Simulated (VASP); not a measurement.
A run of VASP 6.6.1 is set up as follows.

File POSCAR:

```
PbSe
1.0
    4.4148899595      0.0000000000      0.0000000000
   -0.0103110241      4.4148779187      0.0000000000
   -2.2022894676     -2.2074389594     12.0007990000
Pb Se
2 2
Direct
    0.8068400000      0.8073040000      0.6184430000
    0.1854540000      0.1998100000      0.3823760000
    0.2873320000      0.3231460000      0.6231940000
    0.6842660000      0.6998950000      0.3779650000
```

File INCAR.step1:

```
SYSTEM = PbSe
  PREC = Accurate
  ENCUT = 500
  EDIFF = 1E-8
  ISMEAR = 0
  SIGMA = 0.01
  LREAL = .FALSE.
  LASPH = .TRUE.
  NELM = 100
  ALGO = Normal
  LWAVE = .TRUE.
  LCHARG = .FALSE.
  GGA = PS
```

The input INCAR.step2:

```
SYSTEM = PbSe
  PREC = Accurate
  ENCUT = 500
  EDIFF = 1E-8
  ISMEAR = 0
  SIGMA = 0.01
  LREAL = .FALSE.
  LASPH = .TRUE.
  NELM = 1
  ALGO = Exact
  LWAVE = .TRUE.
  LCHARG = .FALSE.
  GGA = PS
  NBANDS = 720
  LOPTICS = .TRUE.
  ISTART = 1
```

Contents of INCAR.step3:

```
SYSTEM = PbSe
  PREC = Accurate
  ENCUT = 500
  EDIFF = 1E-8
  ISMEAR = 0
  SIGMA = 0.01
  LREAL = .FALSE.
  LASPH = .TRUE.
  ALGO = EVGW0
  LWAVE = .FALSE.
  LCHARG = .FALSE.
  GGA = PS
  NELMGW = 1
  NBANDS = 720
  ENCUTGW = 120.0
  NOMEGA = 48
  PRECFOCK = Fast
  ISTART = 1
  NBANDSGW = 30
```

Contents of KPOINTS:

```
Automatic mesh
0
G
  4 4 2
  0 0 0
```

Potentials or basis: VASP PAW PBE potentials, release 64 (Pb_d_GW, Se_GW).

The run is started by

```bash
$ cat potpaw_PBE.64/Pb_d_GW/POTCAR potpaw_PBE.64/Se_GW/POTCAR > POTCAR
$ cp INCAR.step1 INCAR
$ mpirun -np 1 vasp_std > vasp.out
$ cp INCAR.step2 INCAR
$ mpirun -np 1 vasp_std > vasp.out
$ cp INCAR.step3 INCAR
$ mpirun -np 1 vasp_std > vasp.out
```

**Question.** What does it give for the quasiparticle gap?

**Answer.** 3.23 eV.

**Question.** Estimate the least direct quasiparticle gap.

**Answer.** 3.23 eV.

**Question.** Predict the band gap of the starting levels on the mesh.

**Answer.** 1.51 eV.

**Question.** What does it give for the least direct gap of the starting levels on the mesh?

**Answer.** 1.51 eV.

Caveat: the k points lie up to 0.36 Å⁻¹ apart; screening cutoff and mesh are small and nothing is extrapolated, so the quasiparticle values aren't converged; there is no dipole correction, which matters where the two faces differ; spin-orbit coupling is left out, which moves the levels of the heavy elements.

Time and hardware: the VASP run behind this (4 atoms in its input) took 4.4 h (wall time) on one MPI rank of Intel Xeon 6975P-C (Granite Rapids). The host was shared with other jobs, which can slow a run.

Checking the settings:

The output of the VASP run above holds a warning:

```
Automatic setting of frequency mesh for GW failed. Frequency mesh
properly not suitable for determining QP energies. Consider
increasing number of kpoints.
```

The frequency grid, with NOMEGA = 48 and OMEGAMAX left to VASP, is too coarse for a Kohn–Sham gap of 1.51 eV. The warning speaks of k-points, but it appears when OMEGAMAX/NOMEGA is more than about half the Kohn–Sham gap, and a denser frequency grid ends it on the same k mesh.

So the calculation was run again with these lines in the INCAR, all else as before:

```
NOMEGA = 96
OMEGAMAX = 30
```

The warning no longer appears. A third run, with NOMEGA = 192, tests whether that is enough.

|  | first run | second run | third run |
| --- | --- | --- | --- |
| quasiparticle gap (eV) | 3.23 | 2.32 | 2.30 |
| least direct quasiparticle gap (eV) | 3.23 | 2.33 | 2.30 |

The coarse grid made the gap 0.91 eV wider than the second run's. Refining further moves it by only 0.02 eV, so about 2.30 eV is the value to keep from these settings. The k mesh, the bands and the response cutoff are unchanged, so this says nothing about their convergence.

All runs used VASP 6.6.1, the later ones in a build with local bug fixes that don't change this comparison. The second took 5.5 h on one core of an Intel Xeon 6975P-C, on a shared host.
